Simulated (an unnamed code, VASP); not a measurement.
# Si3As in VASP and in the unnamed code

Contents of INCAR:

```
PREC = Accurate
ENCUT = 600
EDIFF = 1E-7
ISMEAR = 0
SIGMA = 0.1
LREAL = False
LASPH = True
NELM = 100
ALGO = Normal
ISIF = 3
LWAVE = False
LCHARG = False
GGA = PE
IBRION = 2
NSW = 100
EDIFFG = -0.01
```

The input KPOINTS:

```
Automatic mesh
0
Gamma
  14 14 8
```

POSCAR

```
Si3As
1.0
    3.2481978107      0.0000000000      0.0000000000
    0.0000000000      3.2481978107      0.0000000000
    0.0000000000      0.0000000000      6.0022460941
Si As
3 1
Direct
    0.5000000000      0.5000000000      0.2798349562
    0.5000000000      0.5000000000      0.7201650438
    0.0000000000      0.0000000000      0.5000000000
    0.0000000000      0.0000000000      0.0000000000
```

Input for the unnamed code:

```yaml
crystal:
  lattice:
    - [3.2481978107, 0.0, 0.0]
    - [0.0, 3.2481978107, 0.0]
    - [0.0, 0.0, 6.0022460941]
  atoms:
    - { symbol: Si, position: [0.5, 0.5, 0.2798349562] }
    - { symbol: Si, position: [0.5, 0.5, 0.7201650438] }
    - { symbol: Si, position: [0.0, 0.0, 0.5] }
    - { symbol: As, position: [0.0, 0.0, 0.0] }
basis:
  ecutwfc: 420
kpoints:
  mp_grid: { grid: [14, 14, 8] }
hamiltonian:
  xc: pbe
scf:
  occupations: { method: gaussian, width: 0.1 }
output:
  forces: true
  stress: true
  eigenvalues: true
relax:
  adjacent_minimum: "off"
  f_tol: 0.01
  max_steps: 80
  cell: { stress_tol: 0.05 }
```

Change from the starting cell: species swapped into the HgPb3 type (P4/mmm, No. 123).

Alike in both runs: task relaxation of cell and atoms; functional PBE; k mesh 14 × 14 × 8; occupations gaussian, width 0.1 eV; no spin polarisation.

|  | VASP | unnamed code |
| --- | --- | --- |
| version | VASP 6.6.1 | unnamed code |
| potentials or method | VASP PAW PBE potentials, release 64 (Si, As), cutoff 600 eV | scalar-relativistic, plane waves, PAW |
| valence electrons in the cell | 17 | 27 |

```csv
,VASP,unnamed code,unnamed code less VASP
"gap on the k mesh at the Fermi level, each at its own relaxed structure (eV)",none,none,-
relaxed volume (Å³/atom),15.93,15.91,-0.023
relaxed cell length with the largest relative difference (Å),3.324,3.322,-0.0023
```

A gap of «none» marks a metal or a gap that the smearing closes. VASP's potentials hold 17 valence electrons a cell and the unnamed code's 27, so a difference there can come from the potentials and not from the codes.

Noted on VASP's run: too few bands were computed for a metal, which may touch its energy and stress.

Cost of the runs:

- unnamed code: 33 s of wall time on 1 thread of an AMD EPYC 9R45 (Zen 5), started by `dft run input.yaml --threads 1 --pin off --max-ram 2560MiB --backend cpu --events-out ev --progress --plain --runs-dir out`.

Each run was timed once on a shared host, so it is rough. The unnamed code's time covers its whole relaxation, of 8 steps. The unnamed code was a development build. These times show the scale of the cost.

Follow-up:

The output of the VASP run above holds a warning:

```
Your highest band is occupied at some k-points! Unless you are
performing a calculation for an insulator or semiconductor, without
unoccupied bands, you have included TOO FEW BANDS!! Please increase
the parameter NBANDS in file INCAR to ensure that the highest band
is unoccupied at all k-points. It is always recommended to include
a few unoccupied bands to accelerate the convergence of
molecular-dynamics runs (even for insulators or semiconductors),
since the presence of unoccupied bands improves wavefunction
prediction and helps to suppress 'band-crossings'.
```

With 12 bands the highest one wasn't always empty. A run without an empty band can't tell whether further states should be occupied, and if they should, its results are off.

So the calculation was run again with this line in the INCAR, and nothing else changed:

```
NBANDS = 18
```

The warning no longer appears.

|  | first run | second run |
| --- | --- | --- |
| relaxed volume per atom (Å³) | 15.93 | 15.93 |
| relaxed length of the first cell vector (Å) | 3.324 | 3.324 |

Here the values hardly move, which could only be known by checking.

Both runs used VASP 6.6.1, the later one in a build with local bug fixes.
